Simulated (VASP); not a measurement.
# GW on CaF2 (Fluorite): a test of the settings, part 2 of 3

Aim: test the GW correction to the gap of CaF2 (Fluorite). The starting structure is a measured crystal structure from the Crystallography Open Database. Cell and atoms stay as given.

VASP 6.6.1.

Results so far: G0W0 (response cutoff 100 eV, 4×4×4 mesh) 10.37 eV; G0W0 (response cutoff 160 eV, 4×4×4 mesh) 10.46 eV.

## (4) G0W0 (response cutoff 240 eV, 4×4×4 mesh)

Level of this step: G0W0 on LDA; plane waves and PAW (Ca_sv_GW, F_GW) (VASP).

It reads the orbitals and their derivatives (WAVECAR and WAVEDER) of a run with the empty bands, which follows a ground-state run; neither is shown.

Contents of INCAR:

```
SYSTEM = CaF2
PREC = Accurate
ENCUT = 520
ISMEAR = 0
SIGMA = 0.01
LREAL = .FALSE.
GGA = CA
NBANDS = 344
ALGO = EVGW0
NELMGW = 1
ENCUTGW = 240
NOMEGA = 40
PRECFOCK = Fast
NBANDSGW = 20
LWAVE = .FALSE.
LCHARG = .FALSE.
```

Contents of POSCAR:

```
CaF2
1.0
    0.0000000000      2.7310000000      2.7310000000
    2.7310000000      0.0000000000      2.7310000000
    2.7310000000      2.7310000000      0.0000000000
Ca F
1 2
Direct
    0.0000000000      0.0000000000      0.0000000000
    0.7500000000      0.7500000000      0.7500000000
    0.2500000000      0.2500000000      0.2500000000
```

Contents of KPOINTS:

```
Automatic mesh
0
Gamma
4 4 4
0 0 0
```

The projector-augmented-wave data sets are Ca_sv_GW and F_GW (LDA family, release 64).

Command:

```bash
mpirun -np 4 vasp_std
```

The program printed:

```text
[banner, memory and clock lines left out]
running    4 mpi-ranks, on    1 nodes
[...]
|                                                                             |
|           W    W    AA    RRRRR   N    N  II  N    N   GGGG   !!!           |
|           W    W   A  A   R    R  NN   N  II  NN   N  G    G  !!!           |
|           W    W  A    A  R    R  N N  N  II  N N  N  G       !!!           |
|           W WW W  AAAAAA  RRRRR   N  N N  II  N  N N  G  GGG   !            |
|           WW  WW  A    A  R   R   N   NN  II  N   NN  G    G                |
|           W    W  A    A  R    R  N    N  II  N    N   GGGG   !!!           |
|                                                                             |
|     The default for ENCUTGWSOFT is different in this version of VASP.       |
|     please manually set ENCUTGWSOFT =240 in the INCAR file.                 |
|                                                                             |

 LDA part: xc-table for (Slater(with rela. corr.)+CA(PZ))
[...]
total number of BLAS operations       2420.83 Gflops
NQ=   4    0.2500    0.2500    0.0000,
|.........|.........|.........|.........|.........|.........|.........|.........
 performed       3621000 updates of chi_q(r,r)
 total number of BLAS operations       3379.97 Gflops
NQ=   5    0.5000    0.2500    0.0000,
|.........|.........|.........|.........|.........|.........|.........|.........
 performed       4956000 updates of chi_q(r,r)
 total number of BLAS operations       4659.07 Gflops
NQ=   6   -0.2500    0.2500    0.0000,
|.........|.........|.........|.........|.........|.........|.........|.........
 performed       6153000 updates of chi_q(r,r)
 total number of BLAS operations       5786.57 Gflops
NQ=   7    0.5000    0.5000    0.0000,
|.........|.........|.........|.........|.........|.........|.........|.........
 performed       6965000 updates of chi_q(r,r)
 total number of BLAS operations       6547.00 Gflops
NQ=   8   -0.2500    0.5000    0.2500,
|.........|.........|.........|.........|.........|.........|.........|.........
 performed       7997000 updates of chi_q(r,r)
 total number of BLAS operations       7617.84 Gflops
 resolving degeneracies of screened two electron integrals

 calculate QP shifts <psi_nk| G(iteration)W_0 |psi_nk>: iteration 1
 entering main loop
[key lines of the parts left out:]
E-fermi :   4.0031
```

It took 3.7 min on 4 MPI ranks of AMD EPYC 7R43, shared host; peak memory 1.3 GiB; 15 min of CPU time.

OUTCAR, selected parts (step 4):

```text
 QP shifts <psi_nk| G(iteration)W_0 |psi_nk>: iteration 1
 for sc-GW calculations column KS-energies equals QP-energies in previous step
 and V_xc(KS)=  KS-energies - (<T + V_ion + V_H > + <T+V_H+V_ion>^1  + <V_x>^1)
 k-point   1 :       0.0000    0.0000    0.0000
  band No.  KS-energies  QP-energies   sigma(KS)   V_xc(KS)     V^pw_x(r,r')   Z            occupation Imag(sigma)
    ...
      9      -1.6217      -3.8793     -23.0830     -20.1454     -27.8043       0.7685       2.0000       0.2640
     10       0.2867      -1.8802     -25.3737     -22.5978     -30.1654       0.7806       2.0000       0.2238
     11       0.2867      -1.8802     -25.3737     -22.5978     -30.1654       0.7806       2.0000       0.2238
     12       0.2867      -1.8802     -25.3737     -22.5978     -30.1654       0.7806       2.0000       0.2238
     13       7.4630       9.0014      -8.2889     -10.0550      -5.0658       0.8711       0.0000      -0.1027
     14       9.5836      12.8693     -10.8103     -14.6982      -6.6251       0.8451       0.0000      -0.1563
     15       9.5836      12.8693     -10.8103     -14.6982      -6.6251       0.8451       0.0000      -0.1563
     16      11.7404      15.3607     -14.2423     -18.7441     -10.0287       0.8042       0.0000      -0.2125
    ...

[... 1 part as in an earlier step ...]

[... 2 further parts left out ...]
[key lines of the parts left out:]
E-fermi :   4.0031
```

G0W0 (response cutoff 240 eV, 4×4×4 mesh): the quasiparticle gap on this mesh is 10.584 eV, +3.665 eV from the LDA gap on the same points, with 344 bands.

## (5) GW0 with iterated eigenvalues (response cutoff 160 eV, 4×4×4 mesh)

It reads the orbitals and their derivatives (WAVECAR and WAVEDER) of a run with the empty bands, which follows a ground-state run; neither is shown.

Edit INCAR of step 4 so:

```diff
@@ -7,6 +7,6 @@
 GGA = CA
-NBANDS = 344
+NBANDS = 188
 ALGO = EVGW0
-NELMGW = 1
-ENCUTGW = 240
+NELMGW = 4
+ENCUTGW = 160
 NOMEGA = 40
```

POSCAR is that of step 4.

KPOINTS is that of step 4.

Command:

```bash
mpirun -np 4 vasp_std
```

The program printed:

```text
[banner, memory and clock lines left out]
running    4 mpi-ranks, on    1 nodes
[...]
[... a notice as in an earlier step ...]

 LDA part: xc-table for (Slater(with rela. corr.)+CA(PZ))
 , standard interpolation
 found WAVECAR, reading the header
 POSCAR, INCAR and KPOINTS ok, starting setup
[...]
reading WAVECAR
 the WAVECAR file was read successfully
 initial charge from wavefunction
 available memory per node:    186.57 GB, setting MAXMEM to    191050

 The Fermi energy was updated, please check that it is located mid-gap
 values below the HOMO (VB) or above the LUMO (CB) will cause erroneous energies
 E-fermi :   4.0031

 calculate exact exchange contribution
 the WAVEDER file was read successfully
energies w=
    0.000    0.000    1.490    0.000    2.972    0.000    4.437    0.000
    5.879    0.000    7.293    0.000    8.677    0.000   10.030    0.000
   11.354    0.000   12.651    0.000   13.924    0.000   15.180    0.000
[...]
total number of BLAS operations        364.46 Gflops
NQ=   4    0.2500    0.2500    0.0000,
|.........|.........|.........|.........|.........|.........|.........|.........
 performed       1944000 updates of chi_q(r,r)
 total number of BLAS operations        503.50 Gflops
NQ=   5    0.5000    0.2500    0.0000,
|.........|.........|.........|.........|.........|.........|.........|.........
 performed       2665000 updates of chi_q(r,r)
 total number of BLAS operations        707.52 Gflops
NQ=   6   -0.2500    0.2500    0.0000,
|.........|.........|.........|.........|.........|.........|.........|.........
 performed       3311000 updates of chi_q(r,r)
 total number of BLAS operations        898.13 Gflops
NQ=   7    0.5000    0.5000    0.0000,
|.........|.........|.........|.........|.........|.........|.........|.........
 performed       3746000 updates of chi_q(r,r)
 total number of BLAS operations       1023.98 Gflops
NQ=   8   -0.2500    0.5000    0.2500,
|.........|.........|.........|.........|.........|.........|.........|.........
 performed       4302000 updates of chi_q(r,r)
 total number of BLAS operations       1201.94 Gflops
 resolving degeneracies of screened two electron integrals

 calculate QP shifts <psi_nk| G(iteration)W_0 |psi_nk>: iteration 4
 entering main loop
```

Wall time 7.3 min (4 MPI ranks); peak memory 0.73 GiB; 29 min of CPU time.

Parts of OUTCAR (step 5):

```text
 QP shifts <psi_nk| G(iteration)W_0 |psi_nk>: iteration 2
 k-point   1 :       0.0000    0.0000    0.0000
  band No. old QP-enery  QP-energies   sigma(KS)   T+V_ion+V_H  V^pw_x(r,r')   Z            occupation Imag(sigma)
    ...
      9      -3.7653      -4.2063     -22.8597      18.5237     -27.8043       0.7728       2.0000       0.2696
     10      -1.7405      -2.1433     -25.1384      22.8845     -30.1654       0.7846       2.0000       0.2215
     11      -1.7405      -2.1433     -25.1384      22.8845     -30.1654       0.7846       2.0000       0.2215
     12      -1.7405      -2.1433     -25.1384      22.8845     -30.1654       0.7846       2.0000       0.2215
     13       9.0162       9.2003      -8.2923      17.5180      -5.0658       0.8788       0.0000      -0.1044
     14      12.9528      13.3312     -10.8833      24.2818      -6.6251       0.8491       0.0000      -0.1702
     15      12.9528      13.3312     -10.8833      24.2818      -6.6251       0.8491       0.0000      -0.1702
     16      15.5605      16.0167     -14.3629      30.4845     -10.0287       0.8131       0.0000      -0.1740
    ...

 QP shifts <psi_nk| G(iteration)W_0 |psi_nk>: iteration 3
 k-point   1 :       0.0000    0.0000    0.0000
  band No. old QP-enery  QP-energies   sigma(KS)   T+V_ion+V_H  V^pw_x(r,r')   Z            occupation Imag(sigma)
    ...
      9      -4.2063      -4.2962     -22.8464      18.5237     -27.8043       0.7725       2.0000       0.2714
     10      -2.1433      -2.2254     -25.1323      22.8845     -30.1654       0.7848       2.0000       0.2218
     11      -2.1433      -2.2254     -25.1323      22.8845     -30.1654       0.7848       2.0000       0.2218
     12      -2.1433      -2.2254     -25.1323      22.8845     -30.1654       0.7848       2.0000       0.2218
     13       9.2003       9.2212      -8.2940      17.5180      -5.0658       0.8818       0.0000      -0.1044
     14      13.3312      13.3870     -10.8854      24.2818      -6.6251       0.8563       0.0000      -0.1670
     15      13.3312      13.3870     -10.8854      24.2818      -6.6251       0.8563       0.0000      -0.1670
     16      16.0167      16.0848     -14.3857      30.4845     -10.0287       0.8293       0.0000      -0.1853
    ...

 QP shifts <psi_nk| G(iteration)W_0 |psi_nk>: iteration 4
 k-point   1 :       0.0000    0.0000    0.0000
  band No. old QP-enery  QP-energies   sigma(KS)   T+V_ion+V_H  V^pw_x(r,r')   Z            occupation Imag(sigma)
    ...
      9      -4.2962      -4.3149     -22.8441      18.5237     -27.8043       0.7725       2.0000       0.2718
     10      -2.2254      -2.2424     -25.1315      22.8845     -30.1654       0.7848       2.0000       0.2218
     11      -2.2254      -2.2424     -25.1315      22.8845     -30.1654       0.7848       2.0000       0.2218
     12      -2.2254      -2.2424     -25.1315      22.8845     -30.1654       0.7848       2.0000       0.2218
     13       9.2212       9.2234      -8.2943      17.5180      -5.0658       0.8818       0.0000      -0.1045
     14      13.3870      13.3947     -10.8857      24.2818      -6.6251       0.8544       0.0000      -0.1662
     15      13.3870      13.3947     -10.8857      24.2818      -6.6251       0.8544       0.0000      -0.1662
     16      16.0848      16.0959     -14.3862      30.4845     -10.0287       0.8292       0.0000      -0.1874
    ...

[... 3 parts as in an earlier step ...]

[... 1 further part left out ...]
[key lines of the parts left out:]
E-fermi :   4.0031
```

GW0 with iterated eigenvalues (response cutoff 160 eV, 4×4×4 mesh): the quasiparticle gap on this mesh is 11.158 eV, +4.238 eV from the LDA gap on the same points, with 188 bands.

## (6) G0W0 (response cutoff 100 eV, 5×5×5 mesh)

It reads the orbitals and their derivatives (WAVECAR and WAVEDER) of a run with the empty bands, which follows a ground-state run; neither is shown.

Edit INCAR of step 5 so:

```diff
@@ -7,6 +7,6 @@
 GGA = CA
-NBANDS = 188
+NBANDS = 96
 ALGO = EVGW0
-NELMGW = 4
-ENCUTGW = 160
+NELMGW = 1
+ENCUTGW = 100
 NOMEGA = 40
```

POSCAR is that of step 5.

Contents of KPOINTS:

```
Automatic mesh
0
Gamma
5 5 5
0 0 0
```

Command:

```bash
mpirun -np 4 vasp_std
```

The program printed:

```text
[banner, memory and clock lines left out]
running    4 mpi-ranks, on    1 nodes
[...]
[... a notice as in an earlier step ...]

 LDA part: xc-table for (Slater(with rela. corr.)+CA(PZ))
 , standard interpolation
 found WAVECAR, reading the header
 POSCAR, INCAR and KPOINTS ok, starting setup
[...]
reading WAVECAR
 the WAVECAR file was read successfully
 initial charge from wavefunction
 available memory per node:    184.73 GB, setting MAXMEM to    189160

 The Fermi energy was updated, please check that it is located mid-gap
 values below the HOMO (VB) or above the LUMO (CB) will cause erroneous energies
 E-fermi :   3.9714

 calculate exact exchange contribution
 the WAVEDER file was read successfully
energies w=
    0.000    0.000    1.487    0.000    2.964    0.000    4.426    0.000
    5.864    0.000    7.275    0.000    8.655    0.000   10.005    0.000
   11.326    0.000   12.619    0.000   13.890    0.000   15.142    0.000
[...]
total number of BLAS operations        164.96 Gflops
NQ=   6   -0.4000    0.2000    0.0000,
|.........|.........|.........|.........|.........|.........|.........|.........
 performed       3155000 updates of chi_q(r,r)
 total number of BLAS operations        210.40 Gflops
NQ=   7   -0.2000    0.2000    0.0000,
|.........|.........|.........|.........|.........|.........|.........|.........
 performed       3733000 updates of chi_q(r,r)
 total number of BLAS operations        252.17 Gflops
NQ=   8    0.4000    0.4000    0.0000,
|.........|.........|.........|.........|.........|.........|.........|.........
 performed       4196000 updates of chi_q(r,r)
 total number of BLAS operations        283.53 Gflops
NQ=   9   -0.4000    0.4000    0.0000,
|.........|.........|.........|.........|.........|.........|.........|.........
 performed       4774000 updates of chi_q(r,r)
 total number of BLAS operations        327.07 Gflops
NQ=  10   -0.4000    0.4000    0.2000,
|.........|.........|.........|.........|.........|.........|.........|.........
 performed       5467000 updates of chi_q(r,r)
 total number of BLAS operations        374.03 Gflops
 resolving degeneracies of screened two electron integrals

 calculate QP shifts <psi_nk| G(iteration)W_0 |psi_nk>: iteration 1
 entering main loop
```

Elapsed: 1.8 min, on 4 MPI ranks; peak memory 0.74 GiB; 7.2 min of CPU time.

Parts of OUTCAR (step 6):

```text
 QP shifts <psi_nk| G(iteration)W_0 |psi_nk>: iteration 1
 for sc-GW calculations column KS-energies equals QP-energies in previous step
 and V_xc(KS)=  KS-energies - (<T + V_ion + V_H > + <T+V_H+V_ion>^1  + <V_x>^1)
 k-point   1 :       0.0000    0.0000    0.0000
  band No.  KS-energies  QP-energies   sigma(KS)   V_xc(KS)     V^pw_x(r,r')   Z            occupation Imag(sigma)
    ...
      9      -1.6218      -3.6873     -22.8167     -20.1454     -27.8004       0.7732       2.0000       0.2669
     10       0.2866      -1.6421     -25.0510     -22.5977     -30.1524       0.7862       2.0000       0.2173
     11       0.2866      -1.6421     -25.0510     -22.5977     -30.1524       0.7862       2.0000       0.2173
     12       0.2866      -1.6421     -25.0510     -22.5977     -30.1524       0.7862       2.0000       0.2173
     13       7.4630       9.0125      -8.2834     -10.0550      -5.0840       0.8746       0.0000      -0.1096
     14       9.5836      13.0857     -10.5600     -14.6982      -6.6305       0.8463       0.0000      -0.1517
     15       9.5836      13.0857     -10.5600     -14.6982      -6.6305       0.8463       0.0000      -0.1517
     16      11.7403      15.7163     -13.8632     -18.7441     -10.0313       0.8146       0.0000      -0.1861
    ...

[... 1 part as in an earlier step ...]

[... 2 further parts left out ...]
[key lines of the parts left out:]
E-fermi :   3.9714
```

G0W0 (response cutoff 100 eV, 5×5×5 mesh): the quasiparticle gap on this mesh is 10.430 eV, +3.446 eV from the LDA gap on the same points, with 96 bands.

## Correction: the frequency grid was too coarse

VASP gave no warning about it, but the frequency grid of the run of step 5 is coarse. With NOMEGA = 40 and the range left to VASP, the grid reaches 314 eV, and near 10 eV its points lie 1.35 eV apart. A coarse grid also brings a wide broadening, because the default CSHIFT goes as OMEGAMAX/NOMEGA, and that shifts the quasiparticle levels.

The cure is more frequencies, with the end of the grid's dense part (OMEGAMAX) set by hand. CSHIFT is fixed as well, or the broadening would change with every grid. After a fresh ground state and empty bands, the GW step runs with these changes:

```diff
-NOMEGA = 40
+NOMEGA = 384
+KPAR = 2
+MAXMEM = 1400
+OMEGAMAX = 30
+CSHIFT = 0.2
```

MAXMEM only caps each rank's memory and KPAR shares the k points among the ranks. Started by `mpirun -np 8 vasp_std`, it gives these band edges in OUTCAR:

```text
 k-point   7 :       0.5000    0.5000    0.0000
  band No. old QP-enery  QP-energies   sigma(KS)   T+V_ion+V_H  V^pw_x(r,r')   Z            occupation Imag(sigma)
    ...
     12      -1.8936      -1.9097     -25.4951      23.5811     -30.5975       0.7879       2.0000       0.0414
    ...
 k-point   1 :       0.0000    0.0000    0.0000
  band No. old QP-enery  QP-energies   sigma(KS)   T+V_ion+V_H  V^pw_x(r,r')   Z            occupation Imag(sigma)
    ...
     13       9.1972       9.1985      -8.3194      17.5180      -5.0658       0.8835       0.0000      -0.0245
```

The series that tests it:

| run | NOMEGA | OMEGAMAX (eV) | CSHIFT (eV) | spacing near 10 eV (eV) | gap (eV) | wall time |
| --- | --- | --- | --- | --- | --- | --- |
| first run | 40 | default | default | 1.35 | 11.158 | 7.3 min |
| the same again | 40 | default | default | 1.35 | 11.158 | 3.5 min |
| test | 192 | 30 | 0.4 | 0.30 | 11.123 | 3.6 min |
| test | 192 | 30 | 0.2 | 0.30 | 11.108 | 3 min |
| rerun | 384 | 30 | 0.2 | 0.15 | 11.108 | 4 min |

Doubling the grid from 192 to 384 points moves the gap by under 1 meV. Halving the broadening from 0.4 to 0.2 eV moves it by 14 meV. The rerun is thus converged in the frequency integration to about 0.02 eV. Differences are taken before rounding. The first run was on 4 MPI ranks of AMD EPYC 7R43 (Zen 3), shared host. The new runs used another build of VASP 6.6.1, on 8 MPI ranks of AMD EPYC (Zen 3) in a virtual machine, shared host.

Each of these GW runs was repeated in this way:

| run | first gap (eV) | rerun (eV) | change (eV) | direct gap (eV) | NOMEGA | last doubling (eV) | wall time, on various hosts |
| --- | --- | --- | --- | --- | --- | --- | --- |
| G0W0 on LDA, 96 bands, ENCUTGW 100 eV, 4×4×4 mesh | 10.366 | 10.343 | -0.023 | 10.663 → 10.634 | 40 → 384 | -0.007 | 1.8 min (4 ranks) → 28 s (8 ranks) |
| G0W0 on LDA, 188 bands, ENCUTGW 160 eV, 4×4×4 mesh | 10.456 | 10.433 | -0.023 | 10.757 → 10.727 | 40 → 384 | -0.007 | 3.5 min (4 ranks) → 82 s (8 ranks) |
| evGW0 on LDA, 188 bands, ENCUTGW 160 eV, 4×4×4 mesh (step 5) | 11.158 | 11.108 | -0.050 | 11.466 → 11.416 | 40 → 384 | 0.000 | 7.3 min (4 ranks) → 4 min (8 ranks) |
| G0W0 on LDA, 344 bands, ENCUTGW 240 eV, 4×4×4 mesh (step 4) | 10.584 | 10.556 | -0.028 | 10.882 → 10.854 | 40 → 768 | 0.000 | 3.7 min (4 ranks) → 5.2 min (8 ranks) |
| G0W0 on LDA, 96 bands, ENCUTGW 100 eV, 5×5×5 mesh (step 6) | 10.430 | 10.405 | -0.025 | 10.655 → 10.632 | 40 → 384 | -0.004 | 1.8 min (4 ranks) → 71 s (8 ranks) |

The coarse grids put every gap too high, by 0.02 to 0.05 eV. The reruns' values replace them. Differences between these gaps change by up to 0.026 eV. Anything else that rests on VASP's first quasiparticle levels still carries the first grid's error. Convergence in the bands, the response cutoff and the k mesh is a separate matter, which this test doesn't settle.

(Continued in part 3 of 3.)

[Lines on the potential files, build, host, timing and source positions are cut from VASP's logs without a mark.]

[Logs are printed without paths, hosts, clocks, repeated set-up lines and the standing remarks that a program may print on its own settings, such as how far it seeks lower states.]

[Hosts, paths, dates, database ids (printed as entryN), source tags and the programs' standing remarks are cut or masked in the printed files.]
